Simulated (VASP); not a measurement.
# Nd in VASP: single point with PBE

Aim: the single point of Nd with PBE.

All numbers are computed with VASP 6.6.1; they aren't measurements. Logs are shortened: lines on timing, memory, paths and dates and some standing lists are left out, and cuts for length are marked.

## (1) The cell of the first run

The cell holds a cluster in a box, 1 atom: a = 8.110 Å, b = 8.110 Å, c = 8.110 Å, α = 90.00°, β = 90.00°, γ = 90.00°.

## (2) Single point, PBE

INCAR

```
SYSTEM = Nd
PREC = Accurate
ENCUT = 520
EDIFF = 1E-6
ISMEAR = -1
SIGMA = 0.1
LREAL = .False.
LASPH = .True.
NELM = 200
ALGO = Normal
ISIF = 2
LWAVE = .False.
LCHARG = .False.
GGA = PE
NBANDS = 13
GGA_COMPAT = .False.
LMAXMIX = 6
```

KPOINTS

```
regular mesh
0
Gamma
  1 1 1
  0 0 0
```

POSCAR

```
Nd
1.0
    8.1100000000      0.0000000000      0.0000000000
    0.0000000000      8.1100000000      0.0000000000
    0.0000000000      0.0000000000      8.1100000000
Nd
1
Direct
    0.5100000000      0.5200000000      0.4900000000
```

Potentials or basis: VASP PAW PBE potentials, release 64 (Nd).

The run is started by

```bash
$ cat potpaw_PBE.64/Nd/POTCAR > POTCAR
$ mpirun -np 1 vasp_gam > vasp.out
```

OUTCAR:

```text
SYSTEM = Nd
   PREC = Accurate
   ENCUT = 520
   EDIFF = 1E-6
   ISMEAR = -1
   LREAL = .False.
   LASPH = .True.
   NELM = 200
   ISIF = 2
   GGA = PE

 ion  position               nearest neighbor table
   1  0.510  0.520  0.490-

  LATTYP: Found a simple cubic cell.
 ALAT       =     8.1100000000

  Lattice vectors:

 A1 = (   8.1100000000,   0.0000000000,   0.0000000000)
 A2 = (   0.0000000000,   8.1100000000,   0.0000000000)
 A3 = (   0.0000000000,   0.0000000000,   8.1100000000)

Analysis of symmetry for initial positions (statically):
=====================================================================
 Subroutine PRICEL returns:
 Original cell was already a primitive cell.

 Routine SETGRP: Setting up the symmetry group for a
 simple cubic supercell.

 Subroutine GETGRP returns: Found 48 space group operations
 (whereof  2 operations were pure point group operations)
 out of a pool of 48 trial point group operations.

The static configuration has the point symmetry C_1h.
 The point group associated with its full space group is O_h .

Analysis of symmetry for dynamics (positions and initial velocities):
=====================================================================
 Subroutine PRICEL returns:
 Original cell was already a primitive cell.

 Routine SETGRP: Setting up the symmetry group for a
 simple cubic supercell.

 Subroutine GETGRP returns: Found 48 space group operations
 (whereof  2 operations were pure point group operations)
 out of a pool of 48 trial point group operations.

The dynamic configuration has the point symmetry C_1h.
 The point group associated with its full space group is O_h .

 Subroutine INISYM returns: Found 48 space group operations
 (whereof  2 operations are pure point group operations),
 and found     1 'primitive' translations

----------------------------------------------------------------------------------------

                                     Primitive cell

  volume of cell :     533.4117

  direct lattice vectors                    reciprocal lattice vectors
     8.110000000  0.000000000  0.000000000     0.123304562  0.000000000  0.000000000
     0.000000000  8.110000000  0.000000000     0.000000000  0.123304562  0.000000000
     0.000000000  0.000000000  8.110000000     0.000000000  0.000000000  0.123304562

  length of vectors
     8.110000000  8.110000000  8.110000000     0.123304562  0.123304562  0.123304562

  position of ions in fractional coordinates (direct lattice)
     0.510000000  0.520000000  0.490000000

  ion indices of the primitive-cell ions
   primitive index   ion index
                 1           1

----------------------------------------------------------------------------------------

 KPOINTS: regular mesh

Automatic generation of k-mesh.
 Grid dimensions read from file:
 generate k-points for:    1    1    1

 Generating k-lattice:

  Cartesian coordinates                     Fractional coordinates (reciprocal lattice)
     0.123304562  0.000000000  0.000000000     1.000000000  0.000000000  0.000000000
     0.000000000  0.123304562  0.000000000     0.000000000  1.000000000  0.000000000
     0.000000000  0.000000000  0.123304562     0.000000000  0.000000000  1.000000000

  Length of vectors
     0.123304562  0.123304562  0.123304562

  Shift w.r.t. Gamma in fractional coordinates (k-lattice)
     0.000000000  0.000000000  0.000000000

 Subroutine IBZKPT returns following result:
 ===========================================

 Found      1 irreducible k-points:

 Following reciprocal coordinates:
            Coordinates               Weight
  0.000000  0.000000  0.000000      1.000000
   k-points           NKPTS =      1   k-points in BZ     NKDIM =      1   number of bands    NBANDS=     13
   number of dos      NEDOS =    301   number of ions     NIONS =      1
   total plane-waves  NPLWV = 216000
   dimension x,y,z NGX =    60 NGY =   60 NGZ =   60
   dimension x,y,z NGXF=   120 NGYF=  120 NGZF=  120
   ions per type =               1
   NGX,Y,Z   is equivalent  to a cutoff of  12.30, 12.30, 12.30 a.u.
   NGXF,Y,Z  is equivalent  to a cutoff of  24.60, 24.60, 24.60 a.u.
 SYSTEM =  Nd
   PREC   = accura    normal or accurate (medium, high low for compatibility)
   ISTART =      0    job   : 0-new  1-cont  2-samecut
   ICHARG =      2    charge: 1-file 2-atom 10-const
   ISPIN  =      1    spin polarized calculation?
   LNONCOLLINEAR =      F non collinear calculations
   LSORBIT =      F    spin-orbit coupling
   LASPH  =      T    aspherical Exc in radial PAW
   ENCUT  =  520.0 eV  38.22 Ry    6.18 a.u.  15.08 15.08 15.08*2*pi/ulx,y,z
   NELM   =    200;   NELMIN=  2; NELMDL= -5     # of ELM steps
   EDIFF  = 0.1E-05   stopping-criterion for ELM
   LREAL  =      F    real-space projection
   EDIFFG = 0.1E-04   stopping-criterion for IOM
   NSW    =      0    number of steps for IOM
   IBRION =     -1    ionic relax: 0-MD 1-quasi-New 2-CG
   NFREE  =      0    steps in history (QN), initial steepest desc. (CG)
   ISIF   =      2    stress and relaxation
   ISYM   =      2    0-nonsym 1-usesym 2-fastsym
   POTIM  = 0.5000    time-step for ionic-motion
   TEBEG  =    0.0;   TEEND  =   0.0 temperature during run
   PSTRESS=    0.0 pullay stress
   NELECT =      14.0000    total number of electrons
   NUPDOWN=      -1.0000    fix difference up-down
   EMIN   =  10.00;   EMAX   =-10.00  energy-range for DOS
   EFERMI =   0.00;   METHOD = LEGACY
   ISMEAR =    -1;   SIGMA  =   0.10  broadening in eV -4-tet -1-fermi 0-gaus
   EFERMI_NEDOS =   21; number of points for ismear=-14 and -15
   IALGO  =     38    algorithm
   IMIX   =      4    mixing-type and parameters
     AMIX     =   0.40;   BMIX     =  1.00
     AMIX_MAG =   1.60;   BMIX_MAG =  1.00
  volume/ion in A,a.u.               =     533.41      3599.64
  Fermi-wavevector in a.u.,A,eV,Ry     =   0.486515  0.919381  3.220462  0.236697
  Thomas-Fermi vector in A             =   1.487312
   LORBIT       =      0    0 simple, 1 ext, 2 COOP (PROOUT), +10 PAW based schemes
   GGA     = PE    functional components
[... 5 lines left out ...]
 non-spin polarized calculation
  energy-cutoff  :      520.00
  volume of cell :      533.41
 maximum number of plane-waves:      7182
   NGX = 31   NGY = 31   NGZ = 31

 number of electron      14.0000000 magnetization

 Free energy of the ion-electron system (eV)
  ---------------------------------------------------
  ext. energy  EPLUGINS =         0.00000000
  ---------------------------------------------------
  free energy    TOTEN  =        -1.62458793 eV

  energy without entropy =       -0.75224064  energy(sigma->0) =       -1.18841429

 E-fermi :  -1.9345     XC(G=0):  -2.4832

 val. band max:       -3.1352485062   @ k =   0.0000   0.0000   0.0000
 cond. band min:      -1.8427045839   @ k =   0.0000   0.0000   0.0000
 fundamental gap:      1.2925439223
 Fermi energy:        -1.9344991020

 k-point     1 :       0.0000    0.0000    0.0000
  band No.  band energies     occupation
      1     -40.4783      2.00000
      2     -22.0315      2.00000
      3     -22.0315      2.00000
      4     -22.0315      2.00000
      5      -3.1352      1.99999
      6      -1.8427      0.57075
      7      -1.8427      0.57072
      8      -1.8427      0.57072
      9      -1.8357      0.54264
     10      -1.8357      0.54263
     11      -1.8357      0.54250
     12      -1.8339      0.53551
     13      -1.6633      0.12454

------------------------ aborting loop because EDIFF is reached ----------------------------------------

  FORCE on cell =-STRESS in cart. coord.  units (eV):
  Direction    XX          YY          ZZ          XY          YZ          ZX
  --------------------------------------------------------------------------------------
  -------------------------------------------------------------------------------------
  Total       -0.8983909     -0.8983909     -0.8983909     -0.0000000      0.0000000      0.0000000
  in kB       -2.6984437     -2.6984437     -2.6984437     -0.0000000      0.0000000      0.0000000
  external PRESSURE =      -2.6984437 kB  Pullay stress =       0.0000000 kB

 VOLUME and BASIS-vectors are now :
 -----------------------------------------------------------------------------
  energy-cutoff  :      520.00
  volume of cell :      533.41
      direct lattice vectors                 reciprocal lattice vectors
     8.110000000  0.000000000  0.000000000     0.123304562  0.000000000  0.000000000
     0.000000000  8.110000000  0.000000000     0.000000000  0.123304562  0.000000000
     0.000000000  0.000000000  8.110000000     0.000000000  0.000000000  0.123304562

 POSITION                                       TOTAL-FORCE (eV/Angst)
 -----------------------------------------------------------------------------------
      4.13610      4.21720      3.97390        -0.000000      0.000000      0.000000
 -----------------------------------------------------------------------------------
    total drift:                                0.000008      0.000003     -0.000008

  FREE ENERGIE OF THE ION-ELECTRON SYSTEM (eV)
  ---------------------------------------------------
  free  energy   TOTEN  =        -1.6245879346 eV

  energy  without entropy=       -0.7522406437  energy(sigma->0) =       -1.18841429
```

Run time: 2 min. Hardware: 1 thread of Intel Xeon Platinum 8375C at 2.90GHz (Ice Lake), shared host; peak memory 0.47 GiB.

What came out:

```
Free energy                     : -1.6246 eV
Gap between the frontier levels : zero (filled and empty bands touch)
```

Caveat: spin-orbit coupling is left out, which moves the levels of the heavy elements. Spin polarisation is off, so any magnetic state and its effect on volume and gap are missing.

Follow-up:

There is a warning in the output of the VASP run above:

```
Your highest band is occupied at some k-points! Unless you are
performing a calculation for an insulator or semiconductor, without
unoccupied bands, you have included TOO FEW BANDS!! Please increase
the parameter NBANDS in file INCAR to ensure that the highest band
is unoccupied at all k-points. It is always recommended to include
a few unoccupied bands to accelerate the convergence of
molecular-dynamics runs (even for insulators or semiconductors),
since the presence of unoccupied bands improves wavefunction
prediction and helps to suppress 'band-crossings'.
```

With 13 bands the highest one wasn't always empty. A run without an empty band can't tell whether further states should be occupied, and if they should, its results are off.

So the calculation was run again with this line in the INCAR, all else as before:

```
NBANDS = 19
```

The warning no longer appears.

|  | first run | second run |
| --- | --- | --- |
| energy per atom, σ → 0 (eV) | -1.1884 | -1.1899 |
| pressure (GPa) | -0.27 | -0.27 |

Here the values hardly move, which could only be known by checking.

Both runs used VASP 6.6.1, the later one in a build with local bug fixes. The second took 60 s on one core of an Intel Xeon 6975P-C, on a shared host.
